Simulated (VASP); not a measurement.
**SmTa: structure and properties in VASP**

Wanted: the relaxed cell of SmTa and its properties. The steps: relaxing cell and atoms (PBE + D4), second relaxation, single point with fields (PBE + D4), bands along the symmetry lines (PBE + D4), density of states (PBE + D4) and band structure (PBE + D4 + SOC). The cell is invented: it takes the structure of a Materials Project entry for YZr (space group 187 there), with all of its atoms replaced by other elements, volume scaled by an estimate. It may not be a known or stable phase.

Calculated with VASP 6.6.1; PBE with D4, spin-polarised from a ferromagnetic start (one magnetic atom a cell); plane waves and PAW (Ta_pv, Sm), in the first sound run; inputs show where later runs differ.

Report form: the programs' logs are mostly left out.

## (1) Starting point

Before any relaxation, the start is as follows. It takes space group P-6m2 (No. 187, hexagonal). Conventional cell: a = 3.361 Å, b = 3.361 Å, c = 5.305 Å, α = 90.00°, β = 90.00°, γ = 120.00°. Nearest to Ta lie 6 Sm at 3.29 Å and 6 Ta at 3.36 Å. Nearest to Sm lie 6 Ta at 3.29 Å and 6 Sm at 3.36 Å. It derives from YZr. it takes the structure of a Materials Project entry for YZr (space group 187 there), with all of its atoms replaced by other elements, volume scaled by an estimate. Farther neighbours are not listed.

Coordinates:

```cif
data_structure
_symmetry_space_group_name_H-M 'P-6m2'
_symmetry_Int_Tables_number 187
_cell_length_a 3.3615
_cell_length_b 3.3615
_cell_length_c 5.3045
_cell_angle_alpha 90.000
_cell_angle_beta 90.000
_cell_angle_gamma 120.000
_cell_volume 51.91
loop_
_atom_site_label
_atom_site_type_symbol
_atom_site_symmetry_multiplicity
_atom_site_Wyckoff_symbol
_atom_site_fract_x
_atom_site_fract_y
_atom_site_fract_z
_atom_site_occupancy
Ta1 Ta 1 a 0.00000 0.00000 0.00000 1
Sm1 Sm 1 d 0.33333 0.66667 0.50000 1
```

## (2) Relaxing cell and atoms (PBE + D4)

Properties are meant for the cell that this level of theory prefers, so cell and atoms are relaxed first (ISIF = 3) until forces and stress are small; EDIFFG sets the threshold. PBE, the usual starting point, adds the gradient of the density. A dispersion term adds the long-range attraction that semilocal functionals lack. D4 lets the coefficients depend on atomic charges too.

File INCAR:

```
SYSTEM = SmTa
PREC = Accurate
ENCUT = 450
EDIFF = 1E-06
NELM = 100
ISMEAR = 1
SIGMA = 0.2
LREAL = .FALSE.
ALGO = Normal
GGA = PE
IVDW = 13
ISPIN = 2
MAGMOM = 0 5
LMAXMIX = 6
LORBIT = 11
LWAVE = .FALSE.
LCHARG = .FALSE.
IBRION = 2
NSW = 60
ISIF = 3
EDIFFG = -0.01
```

File POSCAR:

```
SmTa
1.0
    3.3614540000      0.0000000000      0.0000000000
   -1.6807270000      2.9111050000      0.0000000000
    0.0000000000      0.0000000000      5.3045440000
Ta Sm
1 1
Direct
    0.3333333300      0.6666666700      0.0000000000
    0.6666666700      0.3333333300      0.5000000000
```

File KPOINTS:

```
Automatic mesh
0
Gamma
7 7 4
0 0 0
```

Potentials, in the order of the species: Ta_pv and Sm (PBE family, release 64).

The run is started by

```console
$ mpirun -np 1 vasp_std
```

Wall time 13 min (1 MPI rank of AMD EPYC 7R43, shared host); peak memory 0.22 GiB.

The cell holds one magnetic atom, so no antiferromagnetic order fits into it. The k-mesh is coarse for a metal. Without U or exact exchange the f electrons of Sm come out too delocalised, which can shrink the cell and pin f bands at the Fermi level. LASPH is off, so gradient terms of the non-spherical density inside the spheres are left out; for open d or f shells this can shift gaps and moments. After so large a change of volume the plane waves of the start cell no longer fit, so the final stress carries a basis-set error. Dispersion corrections of this kind ignore metallic screening and tend to overbind metals. The run keeps the 12 symmetry operations of its start, so it cannot find a distortion of lower symmetry.

The steps of the relaxation:

```tsv
step	energy less that of the first step (eV)	largest force (eV/Å)	pressure (GPa)	volume (Å³)
1	0.0000	0.0000	-9.19	51.91
2	-0.2434	0.0000	6.93	41.47
3	-0.2888	0.0000	1.34	44.05
4	-0.2888	0.0000	0.77	44.20
5	-0.3246	0.0000	-0.24	44.35
6	-0.3309	0.0000	-0.13	44.42
7	-0.3309	0.0000	-0.05	44.42
```

```tsv
conventional cell, symmetrised	before	after	change
a (Å)	3.361	3.074	-8.5 %
b (Å)	3.361	3.074	-8.5 %
c (Å)	5.305	5.428	+2.3 %
volume (Å³/atom)	25.95	22.21	-14.4 %
```

Final coordinates:

```xyz
2
Lattice="3.0741 0.0000 0.0000 -1.5370 2.6622 0.0000 0.0000 0.0000 5.4278" Properties=species:S:1:pos:R:3 pbc="T T T"
Ta    0.0000    1.7748    0.0000
Sm    1.5370    0.8874    2.7139
```

Numbers from this step:

| Item | Value |
| --- | --- |
| electrons | 27 |
| bands | 20 |
| irreducible k-points | 24 |
| symmetry operations | 12 |
| free energy (TOTEN) | -20.55 eV |
| energy at zero smearing | -20.55 eV |
| Fermi energy | 4.782 eV |
| pressure | -0.04543 GPa |
| moment of the cell, from the last line of the log | -5.586 μB |
| metallic | yes |
| SCF cycles over all ionic steps | 165 |

Spin moment in the PAW sphere by atom:

```tsv
atom	spin moment in the PAW sphere (μB)
Ta1	0.29
Sm2	-5.53
```

It ends with forces that vanish by symmetry and a pressure of -0.05 GPa.

## (3) Second relaxation

The basis stayed that of the start cell while the cell moved. A rerun from the cell reached resets it; the error of the finite cutoff stays.

INCAR is that of step 2.

File POSCAR:

```
SmTa
1.0
    3.0740551692      0.0000000000      0.0000000000
   -1.5370275846      2.6622102010      0.0000000000
    0.0000000000      0.0000000000      5.4277549609
Ta Sm
1 1
Direct
    0.3333333300      0.6666666700      0.0000000000
    0.6666666700      0.3333333300      0.5000000000
```

KPOINTS is that of step 2.

The run is started by

```console
$ mpirun -np 1 vasp_std
```

Run time: 5.9 min. Hardware: 1 MPI rank; peak memory 0.21 GiB.

Step by step:

```tsv
step	energy less that of the first step (eV)	largest force (eV/Å)	pressure (GPa)	volume (Å³)
1	0.0000	0.0000	0.01	44.42
2	0.0000	0.0000	-0.30	44.43
3	0.0000	0.0000	-0.26	44.43
4	-0.0001	0.0000	-0.23	44.42
5	-0.0001	0.0000	-0.29	44.41
6	-0.0001	0.0000	-0.18	44.37
7	-0.0001	0.0000	-0.20	44.36
8	-0.0001	0.0000	-0.13	44.37
9	-0.0001	0.0000	-0.22	44.37
10	-0.0001	0.0000	-0.25	44.35
11	-0.0001	0.0000	-0.01	44.30
```

```tsv
conventional cell, symmetrised	before	after	change
a (Å)	3.074	3.067	-0.2 %
b (Å)	3.074	3.067	-0.2 %
c (Å)	5.428	5.437	+0.2 %
volume (Å³/atom)	22.21	22.15	-0.3 %
```

The relaxed structure:

```
Ta Sm
1.0
     3.06743    0.00000    0.00000
    -1.53371    2.65647    0.00000
     0.00000    0.00000    5.43685
Ta Sm
1 1
Direct
  0.33333 0.66667 0.00000
  0.66667 0.33333 0.50000
```

This step gave:

```yaml
free_energy_toten: -20.54 eV
energy_at_zero_smearing: -20.54 eV
fermi_energy: 4.799 eV
pressure: -0.005192 GPa
moment_of_the_cell_from_the_last_line_of_the_log: 5.595 μB
scf_cycles_over_all_ionic_steps: 103
```

Spin moment in the PAW sphere by atom:

```tsv
atom	spin moment in the PAW sphere (μB)
Ta1	-0.28
Sm2	5.53
```

It ends with forces that vanish by symmetry and a pressure of -0.01 GPa.

## (4) Single point with fields (PBE + D4)

A single point on the relaxed cell gives a clean self-consistent state, with density, ELF and potential written out.

Changes to INCAR since step 3:

```diff
@@ -16,6 +16,5 @@
 LWAVE = .FALSE.
-LCHARG = .FALSE.
-IBRION = 2
-NSW = 60
-ISIF = 3
-EDIFFG = -0.01
+LCHARG = .TRUE.
+ISIF = 2
+LELF = .TRUE.
+LVHAR = .TRUE.
```

File POSCAR:

```
SmTa
1.0
    3.0674270140      0.0000000000      0.0000000000
   -1.5337135070      2.6564700481      0.0000000000
    0.0000000000      0.0000000000      5.4368508062
Ta Sm
1 1
Direct
    0.3333333300      0.6666666700      0.0000000000
    0.6666666700      0.3333333300      0.5000000000
```

KPOINTS is that of step 3.

The run is started by

```console
$ mpirun -np 1 vasp_std
```

The job ended after 82 s (1 MPI rank; peak memory 0.17 GiB).

With spin, VASP writes an ELF for each channel.

This step gave:

```yaml
scf_cycles: 25
fermi_energy: 4.798 eV
pressure: 0.07607 GPa
moment_of_the_cell_from_the_last_line_of_the_log: 5.6 μB
```

Valence electrons inside each PAW sphere by angular momentum. Sphere charges, by row:

```tsv
atom	s (e)	p (e)	d (e)	f (e)	tot (e)
Ta1	0.383	6.103	2.24	0	8.726
Sm2	2.083	5.589	0.759	5.446	13.88
```

Spin density in the ac plane at fractional y = 0.333, with atoms of Sm within 0.2 Å of it.

Values in e/Å³, 24 rows by 16 columns, each cell a mean:
```
 0.0  0.0  0.0  0.0  0.0  0.0  0.0  0.0  0.0  0.0  0.0  0.0  0.0  0.0  0.0  0.0
 0.0  0.0  0.0  0.0  0.0  0.0  0.0  0.0  0.0  0.0  0.0  0.0  0.0  0.0  0.0  0.0
 0.0  0.0  0.0  0.0  0.0  0.0  0.0  0.0  0.0  0.0  0.0  0.0  0.0  0.0  0.0  0.0
 0.0  0.0  0.0  0.0  0.0  0.0  0.0  0.0  0.0  0.0  0.0  0.0  0.0  0.0  0.0  0.0
 0.0  0.0  0.0  0.0  0.0  0.0  0.0  0.0  0.0  0.0  0.0  0.0  0.0  0.0  0.0  0.0
 0.0  0.0  0.0  0.0  0.0  0.0  0.0  0.0  0.0  0.0  0.0  0.0  0.0  0.0  0.0  0.0
 0.0  0.0  0.0  0.0  0.0  0.0  0.0  0.0  0.0  0.0  0.1  0.1  0.0  0.0  0.0  0.0
 0.0  0.0  0.0  0.0  0.0  0.0  0.0  0.1  0.1  0.2  0.2  0.2  0.2  0.1  0.1  0.0
 0.0  0.0  0.0  0.0  0.0  0.0  0.1  0.1  0.3  0.7  1.0  1.0  0.8  0.5  0.2  0.1
 0.1  0.0  0.0  0.0  0.0  0.1  0.1  0.3  1.1  2.3  3.3  3.5  2.7  1.5  0.5  0.1
 0.1  0.1  0.1  0.1  0.1  0.1  0.2  0.7  2.2  4.5  6.4  6.7  5.2  2.9  1.1  0.3
 0.1  0.1  0.1  0.1  0.1  0.1  0.3  1.1  3.0  5.8  8.1  8.5  6.7  3.8  1.5  0.4
 0.1  0.1  0.1  0.1  0.1  0.1  0.2  0.8  2.4  4.8  6.8  7.1  5.5  3.1  1.2  0.3
 0.1  0.1  0.0  0.0  0.0  0.1  0.1  0.4  1.2  2.6  3.7  3.9  3.0  1.6  0.5  0.2
 0.0  0.0  0.0  0.0  0.0  0.0  0.1  0.1  0.4  0.9  1.2  1.2  1.0  0.5  0.2  0.1
 0.0  0.0  0.0  0.0  0.0  0.0  0.0  0.1  0.1  0.2  0.2  0.2  0.2  0.1  0.1  0.0
 0.0  0.0  0.0  0.0  0.0  0.0  0.0  0.0  0.0  0.1  0.1  0.1  0.1  0.0  0.0  0.0
 0.0  0.0  0.0  0.0  0.0  0.0  0.0  0.0  0.0  0.0  0.0  0.0  0.0  0.0  0.0  0.0
 0.0  0.0  0.0  0.0  0.0  0.0  0.0  0.0  0.0  0.0  0.0  0.0  0.0  0.0  0.0  0.0
 0.0  0.0  0.0  0.0  0.0  0.0  0.0  0.0  0.0  0.0  0.0  0.0  0.0  0.0  0.0  0.0
 0.0  0.0  0.0  0.0  0.0  0.0  0.0  0.0  0.0  0.0  0.0  0.0  0.0  0.0  0.0  0.0
 0.0  0.0  0.0  0.0  0.0  0.0  0.0  0.0  0.0  0.0  0.0  0.0  0.0  0.0  0.0  0.0
 0.0  0.0  0.0  0.0  0.0  0.0  0.0  0.0  0.0  0.0  0.0  0.0  0.0  0.0  0.0  0.0
 0.0  0.0 -0.1 -0.1  0.0  0.0  0.0  0.0  0.0  0.0  0.0  0.0  0.0  0.0  0.0  0.0
```
Columns run along a (3.1 Å), rows up along c (5.4 Å). Atoms in or near the plane, at fractional coordinates: Sm at (0.67, 0.50).

ELF of down spins in the ac plane at fractional y = 0.333, with atoms of Sm within 0.2 Å of it. It is the smooth field of the valence electrons, not physical close to the nuclei.

Values, 24 rows by 16 columns, each cell a mean:
```
0.30 0.35 0.38 0.38 0.36 0.32 0.28 0.31 0.42 0.56 0.65 0.67 0.61 0.47 0.32 0.26
0.23 0.26 0.28 0.29 0.27 0.24 0.24 0.29 0.42 0.55 0.64 0.65 0.60 0.47 0.32 0.23
0.19 0.19 0.21 0.21 0.20 0.20 0.22 0.30 0.41 0.52 0.58 0.60 0.55 0.46 0.33 0.23
0.22 0.21 0.21 0.21 0.21 0.22 0.25 0.30 0.36 0.42 0.45 0.46 0.44 0.39 0.32 0.26
0.27 0.29 0.30 0.30 0.29 0.28 0.27 0.26 0.25 0.25 0.25 0.25 0.25 0.25 0.26 0.26
0.26 0.33 0.37 0.38 0.35 0.28 0.21 0.17 0.14 0.14 0.14 0.14 0.14 0.14 0.16 0.20
0.17 0.25 0.33 0.34 0.28 0.20 0.15 0.16 0.21 0.28 0.33 0.33 0.30 0.23 0.17 0.15
0.16 0.16 0.21 0.23 0.18 0.16 0.21 0.35 0.52 0.64 0.70 0.71 0.67 0.57 0.41 0.25
0.26 0.14 0.13 0.13 0.13 0.21 0.42 0.65 0.79 0.85 0.86 0.86 0.85 0.82 0.71 0.50
0.43 0.17 0.08 0.08 0.13 0.34 0.64 0.82 0.87 0.86 0.82 0.81 0.85 0.87 0.85 0.72
0.57 0.23 0.07 0.06 0.15 0.46 0.76 0.87 0.87 0.76 0.57 0.54 0.71 0.85 0.88 0.82
0.63 0.26 0.07 0.05 0.17 0.51 0.80 0.87 0.85 0.65 0.32 0.26 0.55 0.81 0.88 0.84
0.59 0.23 0.07 0.06 0.16 0.47 0.77 0.87 0.86 0.74 0.53 0.49 0.68 0.84 0.88 0.83
0.46 0.18 0.08 0.07 0.13 0.35 0.66 0.83 0.87 0.86 0.81 0.80 0.84 0.87 0.85 0.74
0.28 0.14 0.12 0.12 0.13 0.22 0.45 0.68 0.81 0.85 0.87 0.87 0.86 0.83 0.74 0.53
0.17 0.16 0.20 0.21 0.17 0.16 0.24 0.39 0.56 0.68 0.73 0.74 0.70 0.61 0.45 0.28
0.17 0.24 0.31 0.33 0.27 0.19 0.15 0.18 0.24 0.32 0.38 0.39 0.35 0.27 0.19 0.15
0.24 0.32 0.37 0.38 0.34 0.27 0.20 0.15 0.14 0.14 0.15 0.15 0.14 0.14 0.14 0.18
0.28 0.30 0.31 0.31 0.30 0.29 0.27 0.25 0.23 0.22 0.22 0.22 0.23 0.23 0.24 0.26
0.23 0.22 0.22 0.22 0.22 0.23 0.25 0.30 0.36 0.40 0.43 0.44 0.42 0.38 0.32 0.27
0.19 0.19 0.20 0.21 0.20 0.20 0.22 0.30 0.41 0.51 0.57 0.58 0.54 0.45 0.33 0.23
0.22 0.25 0.27 0.27 0.26 0.23 0.23 0.29 0.42 0.55 0.63 0.65 0.59 0.47 0.32 0.23
0.29 0.34 0.37 0.37 0.35 0.31 0.28 0.30 0.42 0.56 0.65 0.67 0.61 0.47 0.32 0.26
0.33 0.39 0.42 0.43 0.40 0.35 0.31 0.31 0.42 0.56 0.66 0.67 0.61 0.47 0.32 0.28
```
Columns run along a (3.1 Å), rows up along c (5.4 Å). Atoms in or near the plane, at fractional coordinates: Sm at (0.67, 0.50).

Valence density in the ac plane at fractional y = 0.333, with atoms of Sm within 0.2 Å of it. It is the smooth field of the valence electrons, not physical close to the nuclei.

Ten even steps from '0' (0.1 e/Å³) to '9' (8.0 e/Å³):
```
0000000000000000
0000000000000000
0000000000000000
0000000000000000
0000000000000000
0000000000000000
0000000000000000
0000000000000000
0000000000000000
0000000011222100
0000000124454310
0000000246887521
0000001358998631
0000001368999742
0000001358998631
0000000246887521
0000000124454310
0000000011222100
0000000000000000
0000000000000000
0000000000000000
0000000000000000
0000000000000000
0000000000000000
0000000000000000
0000000000000000
0000000000000000
0001000000000000
```
Columns run along a (3.1 Å), rows up along c (5.4 Å). Atoms in or near the plane, at fractional coordinates: Sm at (0.67, 0.50).

In this run the pressure is 0.08 GPa, small enough to go on.

## (5) Bands along the symmetry lines (PBE + D4)

This step: PBE with D4, spin-polarised from a ferromagnetic start; plane waves and PAW (Ta_pv, Sm); invented cell (VASP 6.6.1).

The mesh alone shows little of the dispersion and can miss band extrema, so KPOINTS_OPT adds a path through the symmetry points after the self-consistent cycle.

File INCAR:

```
SYSTEM = SmTa
PREC = Accurate
ENCUT = 450
EDIFF = 1E-06
NELM = 100
ISMEAR = 1
SIGMA = 0.2
LREAL = .FALSE.
ALGO = Normal
GGA = PE
IVDW = 13
ISPIN = 2
MAGMOM = -0.285 5.53
LMAXMIX = 6
LORBIT = 11
LWAVE = .FALSE.
LCHARG = .FALSE.
```

POSCAR is that of step 4.

KPOINTS is that of step 4.

File KPOINTS_OPT:

```
Line mode
16
Line-mode
Reciprocal
  0.00000000   0.00000000   0.00000000 GAMMA
  0.50000000   0.00000000   0.00000000 M

  0.50000000   0.00000000   0.00000000 M
  0.33333333   0.33333333   0.00000000 K

  0.33333333   0.33333333   0.00000000 K
  0.00000000   0.00000000   0.00000000 GAMMA

  0.00000000   0.00000000   0.00000000 GAMMA
  0.00000000   0.00000000   0.50000000 A

  0.00000000   0.00000000   0.50000000 A
  0.50000000   0.00000000   0.50000000 L

  0.50000000   0.00000000   0.50000000 L
  0.33333333   0.33333333   0.50000000 H

  0.33333333   0.33333333   0.50000000 H
  0.00000000   0.00000000   0.50000000 A

  0.50000000   0.00000000   0.50000000 L
  0.50000000   0.00000000   0.00000000 M

  0.33333333   0.33333333   0.00000000 K
  0.33333333   0.33333333   0.50000000 H
```

The run is started by

```console
$ mpirun -np 1 vasp_std
```

It took 4.9 min on 1 MPI rank; peak memory 0.18 GiB.

Spin-orbit coupling is off here; with elements this heavy it splits and shifts levels by tenths of an eV or more.

This step gave:

| Property | Result |
| --- | --- |
| SCF cycles | 21 |
| Fermi energy | 4.796 eV |
| pressure | 0.4982 GPa |
| moment of the cell, from the last line of the log | 5.589 μB |

Spin up. The electronic bands at the labelled points (eV, zero at the Fermi level; # counts the bands kept):

```tsv
point	#6	#7	#8	#9	#10	#11
Γ	-0.29	-0.18	-0.18	0.06	0.55	1.04
0.53 of the way	-0.41	-0.37	-0.16	-0.13	-0.06	0.15
M	-0.51	-0.14	-0.10	-0.08	0.00	0.84
0.53 of the way	-0.50	-0.32	-0.20	-0.07	0.03	0.41
K	-0.60	-0.28	-0.26	0.00	0.02	0.07
0.47 of the way	-0.51	-0.28	-0.20	-0.16	-0.12	0.06
Γ	-0.29	-0.18	-0.18	0.06	0.55	1.04
0.53 of the way	-0.28	-0.15	-0.15	0.06	0.34	0.90
A	-0.27	-0.13	-0.13	0.06	0.06	0.42
0.53 of the way	-0.41	-0.37	-0.18	-0.12	0.09	0.29
L	-0.43	-0.38	-0.23	-0.06	0.01	0.02
0.47 of the way	-0.49	-0.39	-0.06	-0.04	0.00	0.13
H	-0.57	-0.39	0.02	0.05	0.09	0.27
0.47 of the way	-0.54	-0.40	-0.20	-0.10	0.07	0.39
A	-0.27	-0.13	-0.13	0.06	0.06	0.42
jump to L	-0.43	-0.38	-0.23	-0.06	0.01	0.02
0.53 of the way	-0.47	-0.28	-0.18	-0.07	0.01	0.08
M	-0.51	-0.14	-0.10	-0.08	0.00	0.84
jump to K	-0.60	-0.28	-0.26	0.00	0.02	0.07
0.47 of the way	-0.41	-0.38	-0.16	0.02	0.05	0.23
H	-0.57	-0.39	0.02	0.05	0.09	0.27
```

Of the projections kept (Ta, Sm), the largest for each band there; the rest of the weight can lie on other orbitals:

```tsv
point	#6	#7	#8	#9	#10	#11
Γ	Sm 0.99	Sm 0.95	Sm 0.95	Sm 1.00	Ta 0.51	Ta 0.90
M	Sm 0.99	Sm 1.00	Sm 0.99	Sm 0.97	Sm 1.00	Sm 0.62
K	Sm 0.86	Sm 0.76	Sm 0.85	Sm 0.95	Sm 1.00	Sm 0.65
Γ	Sm 0.99	Sm 0.95	Sm 0.95	Sm 1.00	Ta 0.51	Ta 0.90
A	Sm 0.99	Sm 0.99	Sm 0.99	Sm 0.87	Sm 1.00	Ta 0.53
L	Sm 0.95	Sm 0.97	Sm 0.97	Sm 1.00	Sm 1.00	Sm 0.96
```

## Correction: LASPH was left off

The input of the cell relaxation in step 3 doesn't set LASPH, which is off by default. Inside the PAW spheres, exchange and correlation then miss part of what the density's non-spherical shape contributes. That usually matters most for d and f shells, such as those of Ta and Sm, and VASP doesn't warn of it.

The rerun turns LASPH on. Its thresholds are tighter too, and the first input is also run with tightened thresholds, to tell their effect from the setting's. Changes to INCAR:

```diff
-EDIFF = 1E-06
+EDIFF = 1E-08
-NELM = 100
+NELM = 300
-NSW = 60
+NSW = 200
-EDIFFG = -0.01
+EDIFFG = -0.0035
+KPAR = 2
+LASPH = .TRUE.
```

KPAR shares the k points among the ranks. The runs of the test:

| run | LASPH | volume (Å³/atom) | lattice constant a (Å) | lattice constant c (Å) | largest atomic moment (μB) | wall time |
| --- | --- | --- | --- | --- | --- | --- |
| first run | off | 22.151 | 3.067 | 5.437 | 5.530 | 5.9 min |
| tighter thresholds | off | 22.144 | 3.068 | 5.432 | 5.528 | 75 s |
| rerun | on | 22.184 | 3.078 | 5.408 | 5.508 | 1.7 min |

The first run was on 1 MPI rank of AMD EPYC 7R43 (Zen 3), shared host. The new runs used another build of VASP 6.6.1, on 2 MPI ranks of AMD EPYC (Zen 4) in a virtual machine, shared host.

The same test was made on these other runs of the study:

| run | quantity | first | rerun | wall time, on various hosts |
| --- | --- | --- | --- | --- |
| PBE with D4 cell relaxation, first cell vector 3.361 Å (step 2), with tighter thresholds too in the rerun | lattice constant a (Å) | 3.074 | 3.083 | 13 min (1 rank) → 8.9 min (2 ranks) |
|  | lattice constant c (Å) | 5.428 | 5.404 |  |

The lattice constant a goes from 3.067 to 3.078 Å (+0.3 %) and the lattice constant c goes from 5.437 to 5.408 Å (-0.5 %). An open f shell has many self-consistent states close together, and a small change of settings can tip a run from one into another. So part of these changes can be a change of state, and no run here is shown to hold the lowest.

(Continued in part 2 of 2.)

[Lines on the potential files, build, host, timing and source positions are cut from VASP's logs without a mark.]

[Logs are printed without paths, hosts, clocks, repeated set-up lines and the standing remarks that a program may print on its own settings, such as how far it seeks lower states.]

[Hosts, paths, dates, database ids (printed as entryN), source tags and the programs' standing remarks are cut or masked in the printed files.]

[In band tables of VASP the shares of atoms and orbitals are scaled to a sum of 1 inside the atoms' spheres.]
